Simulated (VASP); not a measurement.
# Ru (a cell with a defect) in VASP: a series of runs

Ru (a cell with a defect) is run at these levels: PBE; tasks: single point.

Program: VASP 6.6.1. These are calculated values, not measurements. Logs are shortened: lines on timing, memory, paths and dates and some standing lists are left out, and cuts for length are marked.

### Step 1. The cell of the first run

The cell holds a defect, 15 atoms: a = 5.483 Å, b = 5.483 Å, c = 8.709 Å, α = 90.00°, β = 90.00°, γ = 120.00°.

### Step 2. Single point, PBE

The input, INCAR:

```
SYSTEM = Ru
ALGO = Normal
EDIFF = 1E-6
ENCUT = 400
GGA = PE
GGA_COMPAT = .FALSE.
ISIF = 2
ISMEAR = -1
LASPH = .TRUE.
LCHARG = .FALSE.
LREAL = .FALSE.
LWAVE = .FALSE.
NBANDS = 118
NELM = 120
PREC = Accurate
SIGMA = 0.5
```

The input, KPOINTS:

```
k-points
0
G
  4 4 2
  0 0 0
```

The input, POSCAR:

```
Ru
1.0
    5.4830553700      0.0000000600      0.0000000000
   -2.7415277300      4.7484652100      0.0000000000
    0.0000000000      0.0000000000      8.7086425000
Ru
15
Direct
    0.1744866301      0.3363558369      0.1254419389
    0.3473449932      0.1792831876      0.3689947084
    0.3474236394      0.1793164615      0.8819101255
    0.1745661413      0.8383022331      0.1254327526
    0.3225733417      0.6645854694      0.3778173234
    0.1418018053      0.9400904912      0.6254677466
    0.3225395892      0.6645526167      0.8730883143
    0.6859633297      0.3368515695      0.1254492879
    0.8485959312      0.1678554888      0.3821142044
    0.6848653248      0.3432226808      0.6254701579
    0.8485910078      0.1678201090      0.8688026865
    0.6682585807      0.8341870025      0.1254365419
    0.8354978748      0.6706994385      0.3751031231
    0.6070182503      0.8047566518      0.6254517854
    0.8354741814      0.6706670069      0.8758088301
```

Potentials or basis: VASP PAW PBE potentials, release 64 (Ru_pv).

Launch:

```console
$ cat potpaw_PBE.64/Ru_pv/POTCAR > POTCAR
$ mpirun -np 1 vasp_std > vasp.out
```

OUTCAR:

```text
SYSTEM = Ru
   EDIFF = 1E-6
   ENCUT = 400
   GGA = PE
   ISIF = 2
   ISMEAR = -1
   LASPH = .TRUE.
   LREAL = .FALSE.
   NELM = 120
   PREC = Accurate

 ion  position               nearest neighbor table
   1  0.174  0.336  0.125-   3 2.64   2 2.64   8 2.68   7 2.70   5 2.70  12 2.72  11 2.72   9 2.72
                             4 2.73   4 2.75  12 2.76   8 2.80
   2  0.347  0.179  0.369-   6 2.55   1 2.64   8 2.66   4 2.67  13 2.69   9 2.71   5 2.73  10 2.75
                             5 2.76   9 2.78  13 2.80
   3  0.347  0.179  0.882-   6 2.55   1 2.64   8 2.66   4 2.67  15 2.69  11 2.71   7 2.73  10 2.75
                             7 2.76  11 2.78  15 2.80
   4  0.175  0.838  0.125-   3 2.67   2 2.67   7 2.68   5 2.68  15 2.71  13 2.71   8 2.71  12 2.72
                             1 2.73   1 2.75  12 2.76   8 2.77
   5  0.323  0.665  0.378-  14 2.54   9 2.66   4 2.68  13 2.69   1 2.70   2 2.73  12 2.74   2 2.76
                            13 2.80   9 2.82   6 3.07
   6  0.142  0.940  0.625-   3 2.55   2 2.55  14 2.64  10 2.68  15 2.70  13 2.70  10 2.96  14 2.99
                             7 3.07   5 3.07  11 3.26   9 3.26
   7  0.323  0.665  0.873-  14 2.54  11 2.66   4 2.68  15 2.69   1 2.70   3 2.73  12 2.74   3 2.76
                            15 2.80  11 2.82   6 3.07
   8  0.686  0.337  0.125-   3 2.66   2 2.66   1 2.68  15 2.69  13 2.69  12 2.71   4 2.71  11 2.73
                             9 2.73   4 2.77  12 2.78   1 2.80
   9  0.849  0.168  0.382-  10 2.66   5 2.66  13 2.69   2 2.71   1 2.72   8 2.73  12 2.74  14 2.75
                             2 2.78  13 2.79   5 2.82   6 3.26
  10  0.685  0.343  0.625-  11 2.66   9 2.66   6 2.68  15 2.68  13 2.68   3 2.75   2 2.75  14 2.76
                            14 2.77   6 2.96
  11  0.849  0.168  0.869-  10 2.66   7 2.66  15 2.69   3 2.71   1 2.72   8 2.73  12 2.74  14 2.75
                             3 2.78  15 2.79   7 2.82   6 3.26
  12  0.668  0.834  0.125-  15 2.68  13 2.68   8 2.71   4 2.72   1 2.72  11 2.74   9 2.74   7 2.74
                             5 2.74   1 2.76   4 2.76   8 2.78
  13  0.835  0.671  0.375-  10 2.68  12 2.68   2 2.69   5 2.69   9 2.69   8 2.69   6 2.70   4 2.71
                            14 2.79   9 2.79   5 2.80   2 2.80
  14  0.607  0.805  0.625-   5 2.54   7 2.54   6 2.64  11 2.75   9 2.75  10 2.76  10 2.77  13 2.79
                            15 2.79   6 2.99
  15  0.835  0.671  0.876-  10 2.68  12 2.68   3 2.69   7 2.69  11 2.69   8 2.69   6 2.70   4 2.71
                            14 2.79  11 2.79   7 2.80   3 2.80

  LATTYP: Found a hexagonal cell.
 ALAT       =     5.4830553700
 C/A-ratio  =     1.5882827935

  Lattice vectors:

 A1 = (   5.4830553700,   0.0000000600,   0.0000000000)
 A2 = (  -2.7415277300,   4.7484652100,   0.0000000000)
 A3 = (   0.0000000000,   0.0000000000,   8.7086425000)

Analysis of symmetry for initial positions (statically):
=====================================================================
 Subroutine PRICEL returns:
 Original cell was already a primitive cell.

 Routine SETGRP: Setting up the symmetry group for a
 hexagonal supercell.

 Subroutine GETGRP returns: Found  1 space group operations
 (whereof  1 operations were pure point group operations)
 out of a pool of 24 trial point group operations.

The static configuration has the point symmetry C_1 .

Analysis of symmetry for dynamics (positions and initial velocities):
=====================================================================
 Subroutine PRICEL returns:
 Original cell was already a primitive cell.

 Routine SETGRP: Setting up the symmetry group for a
 hexagonal supercell.

 Subroutine GETGRP returns: Found  1 space group operations
 (whereof  1 operations were pure point group operations)
 out of a pool of 24 trial point group operations.

The dynamic configuration has the point symmetry C_1 .

 Subroutine INISYM returns: Found  1 space group operations
 (whereof  1 operations are pure point group operations),
 and found     1 'primitive' translations

----------------------------------------------------------------------------------------

                                     Primitive cell

  volume of cell :     226.7391

  direct lattice vectors                    reciprocal lattice vectors
     5.483055370  0.000000060  0.000000000     0.182380065  0.105297182  0.000000000
    -2.741527730  4.748465210  0.000000000    -0.000000002  0.210594360  0.000000000
     0.000000000  0.000000000  8.708642500     0.000000000  0.000000000  0.114828459

  length of vectors
[... 57 lines left out ...]

 Subroutine IBZKPT returns following result:
 ===========================================

 Found     20 irreducible k-points:

 Following reciprocal coordinates:
            Coordinates               Weight
  0.000000  0.000000  0.000000      1.000000
  0.250000  0.000000  0.000000      2.000000
  0.000000  0.250000  0.000000      2.000000
 -0.250000  0.250000  0.000000      2.000000
  0.500000  0.000000  0.000000      1.000000
  0.000000  0.500000  0.000000      1.000000
[... 12 lines left out ...]
 -0.250000  0.500000  0.500000      2.000000
  0.500000  0.250000  0.500000      2.000000
   k-points           NKPTS =     20   k-points in BZ     NKDIM =     20   number of bands    NBANDS=    118
   number of dos      NEDOS =    301   number of ions     NIONS =     15
   total plane-waves  NPLWV =  77760
   dimension x,y,z NGX =    36 NGY =   36 NGZ =   60
   dimension x,y,z NGXF=    72 NGYF=   72 NGZF=  120
   ions per type =              15
   NGX,Y,Z   is equivalent  to a cutoff of  10.92, 10.92, 11.45 a.u.
   NGXF,Y,Z  is equivalent  to a cutoff of  21.83, 21.83, 22.91 a.u.
 SYSTEM =  Ru
   PREC   = accura    normal or accurate (medium, high low for compatibility)
   ISTART =      0    job   : 0-new  1-cont  2-samecut
   ICHARG =      2    charge: 1-file 2-atom 10-const
   ISPIN  =      1    spin polarized calculation?
   LNONCOLLINEAR =      F non collinear calculations
   LSORBIT =      F    spin-orbit coupling
   LASPH  =      T    aspherical Exc in radial PAW
   ENCUT  =  400.0 eV  29.40 Ry    5.42 a.u.   8.94  8.94 14.20*2*pi/ulx,y,z
   NELM   =    120;   NELMIN=  2; NELMDL= -5     # of ELM steps
   EDIFF  = 0.1E-05   stopping-criterion for ELM
   LREAL  =      F    real-space projection
   EDIFFG = 0.1E-04   stopping-criterion for IOM
   NSW    =      0    number of steps for IOM
   IBRION =     -1    ionic relax: 0-MD 1-quasi-New 2-CG
   NFREE  =      0    steps in history (QN), initial steepest desc. (CG)
   ISIF   =      2    stress and relaxation
   ISYM   =      2    0-nonsym 1-usesym 2-fastsym
   POTIM  = 0.5000    time-step for ionic-motion
   TEBEG  =    0.0;   TEEND  =   0.0 temperature during run
   PSTRESS=    0.0 pullay stress
   NELECT =     210.0000    total number of electrons
   NUPDOWN=      -1.0000    fix difference up-down
   EMIN   =  10.00;   EMAX   =-10.00  energy-range for DOS
   EFERMI =   0.00;   METHOD = LEGACY
   ISMEAR =    -1;   SIGMA  =   0.50  broadening in eV -4-tet -1-fermi 0-gaus
   EFERMI_NEDOS =   21; number of points for ismear=-14 and -15
   IALGO  =     38    algorithm
   IMIX   =      4    mixing-type and parameters
     AMIX     =   0.40;   BMIX     =  1.00
     AMIX_MAG =   1.60;   BMIX_MAG =  1.00
  volume/ion in A,a.u.               =      15.12       102.01
  Fermi-wavevector in a.u.,A,eV,Ry     =   1.595778  3.015583 34.647337  2.546507
  Thomas-Fermi vector in A             =   2.693644
   LORBIT       =      0    0 simple, 1 ext, 2 COOP (PROOUT), +10 PAW based schemes
   GGA     = PE    functional components
   LHFCALC =     F    Hartree Fock is set to
   AEXX    =    0.0000 exact exchange contribution
   IVDW    =     0    specifies the selected vdW correction
   LEPSILON=     F    determine dielectric tensor
   LRPA    =     F    only Hartree local field effects (RPA)
 non-spin polarized calculation
  energy-cutoff  :      400.00
  volume of cell :      226.74
 maximum number of plane-waves:      4145
   NGX = 17   NGY = 17   NGZ = 29

 number of electron     210.0000009 magnetization

 Free energy of the ion-electron system (eV)
  ---------------------------------------------------
  ext. energy  EPLUGINS =         0.00000000
  ---------------------------------------------------
  free energy    TOTEN  =      -141.56546965 eV

  energy without entropy =     -127.72554570  energy(sigma->0) =     -134.64550767

 E-fermi :  11.1014     XC(G=0): -13.3769

 val. band max:       11.0963595196   @ k =  -0.2500   0.2500   0.5000
 cond. band min:      11.1258326285   @ k =   0.0000   0.2500   0.5000
 fundamental gap:      0.0294731089
 Fermi energy:        11.1013891078

 k-point     1 :       0.0000    0.0000    0.0000
  band No.  band energies     occupation
      1     -32.3481      2.00000
      2     -32.2971      2.00000
      3     -32.2961      2.00000
      4     -32.2636      2.00000
      5     -32.2446      2.00000
      6     -32.2440      2.00000
[... 2389 lines left out ...]
    116      11.9300      0.32026
    117      12.0475      0.26198
 [bands above 117 left out]

------------------------ aborting loop because EDIFF is reached ----------------------------------------

  FORCE on cell =-STRESS in cart. coord.  units (eV):
  Direction    XX          YY          ZZ          XY          YZ          ZX
  --------------------------------------------------------------------------------------
  -------------------------------------------------------------------------------------
  Total       -8.7943681     -8.1192103     -7.6212978      1.4398921     -0.0086754     -0.0022515
  in kB      -62.1425207    -57.3717392    -53.8534035     10.1745258     -0.0613022     -0.0159096
  external PRESSURE =     -57.7892211 kB  Pullay stress =       0.0000000 kB

 VOLUME and BASIS-vectors are now :
 -----------------------------------------------------------------------------
  energy-cutoff  :      400.00
  volume of cell :      226.74
      direct lattice vectors                 reciprocal lattice vectors
     5.483055370  0.000000060  0.000000000     0.182380065  0.105297182  0.000000000
    -2.741527730  4.748465210  0.000000000    -0.000000002  0.210594360  0.000000000
     0.000000000  0.000000000  8.708642500     0.000000000  0.000000000  0.114828459

 POSITION                                       TOTAL-FORCE (eV/Angst)
 -----------------------------------------------------------------------------------
      0.03459      1.59717      1.09243        -0.088963      0.057650      0.000092
      1.41300      0.85132      3.21344        -0.068212      0.065748      0.063570
      1.41334      0.85148      7.68024        -0.070555      0.063548     -0.064322
     -1.34107      3.98065      1.09235        -0.056582      0.031201      0.002997
     -0.05329      3.15576      3.29028        -0.052514      0.070169      0.021538
     -1.79978      4.46399      5.44698         0.645142     -0.710815     -0.001043
     -0.05339      3.15560      7.60341        -0.051707      0.070620     -0.024031
      2.83769      1.59953      1.09249        -0.044732      0.001954      0.001891
      4.19272      0.79706      3.32770        -0.031624      0.049609     -0.001030
      2.81420      1.62978      5.44700        -0.071009      0.034612     -0.001138
      4.19279      0.79689      7.56609        -0.032559      0.049688     -0.001294
      1.37715      3.96111      1.09238        -0.075370      0.019157      0.002157
      2.74234      3.18479      3.26664        -0.086379      0.003749     -0.065230
      1.12205      3.82136      5.44684         0.168813      0.186853     -0.000477
      2.74230      3.18464      7.62711        -0.083749      0.006258      0.066320
 -----------------------------------------------------------------------------------
    total drift:                                0.000989      0.000668     -0.000911

  FREE ENERGIE OF THE ION-ELECTRON SYSTEM (eV)
  ---------------------------------------------------
  free  energy   TOTEN  =      -141.5654696469 eV

  energy  without entropy=     -127.7255456968  energy(sigma->0) =     -134.64550767
```

It took 18 min on 1 thread of Intel Xeon 6975P-C (Granite Rapids), shared host; peak memory 0.43 GiB.

Results:

```
Free energy            : -141.5655 eV
Pressure               : -5.8 GPa
Largest force          : 0.960 eV/Å
Band gap on the k mesh : zero (bands 105 and 106 overlap by 1.07 eV)
```

Forces in eV/Å, atoms in the order of the input:
```
Ru  -0.089  0.058  0.000
Ru  -0.068  0.066  0.064
Ru  -0.071  0.064 -0.064
Ru  -0.057  0.031  0.003
Ru  -0.053  0.070  0.022
Ru   0.645 -0.711 -0.001
Ru  -0.052  0.071 -0.024
Ru  -0.045  0.002  0.002
Ru  -0.032  0.050 -0.001
Ru  -0.071  0.035 -0.001
Ru  -0.033  0.050 -0.001
Ru  -0.075  0.019  0.002
Ru  -0.086  0.004 -0.065
Ru   0.169  0.187  0.000
Ru  -0.084  0.006  0.066
```

Stress tensor (GPa, compression positive):
```
-6.21  1.02  0.00
 1.02 -5.74 -0.01
 0.00 -0.01 -5.39
```

Caveat: the k points lie up to 0.36 Å⁻¹ apart, too coarse for converged energies and pressures of a metal; so wide a smearing shifts energies and pressures.

(Part 1 of 2 ends here.)

The «fundamental gap» in VASP's log is the distance between the sampled levels on either side of the Fermi energy, which even a metal has on a finite mesh.

Follow-up:

The output of the VASP run above holds a warning:

```
Your highest band is occupied at some k-points! Unless you are
performing a calculation for an insulator or semiconductor, without
unoccupied bands, you have included TOO FEW BANDS!! Please increase
the parameter NBANDS in file INCAR to ensure that the highest band
is unoccupied at all k-points. It is always recommended to include
a few unoccupied bands to accelerate the convergence of
molecular-dynamics runs (even for insulators or semiconductors),
since the presence of unoccupied bands improves wavefunction
prediction and helps to suppress 'band-crossings'.
```

With 118 bands the highest one wasn't always empty. A run without an empty band can't tell whether further states should be occupied, and if they should, its results are off.

So the calculation was run again with this line in the INCAR, and nothing else changed:

```
NBANDS = 166
```

The warning no longer appears.

|  | first run | second run |
| --- | --- | --- |
| energy per atom, σ → 0 (eV) | -8.9764 | -8.9523 |
| pressure (GPa) | -5.78 | -4.59 |
| largest force on an atom, counting any that are held fixed (eV/Å) | 0.960 | 0.947 |

With the change the energy per atom rises by 0.0241 eV and the pressure rises by 1.19 GPa. As far as this setting goes, the second run's values are the better ones. The other settings and the input cell are as before, and weren't tested.

Both runs used VASP 6.6.1, the later one in a build with local bug fixes that don't change this comparison. The second took 8.8 min on one core of an Intel Xeon 6975P-C, on a shared host.
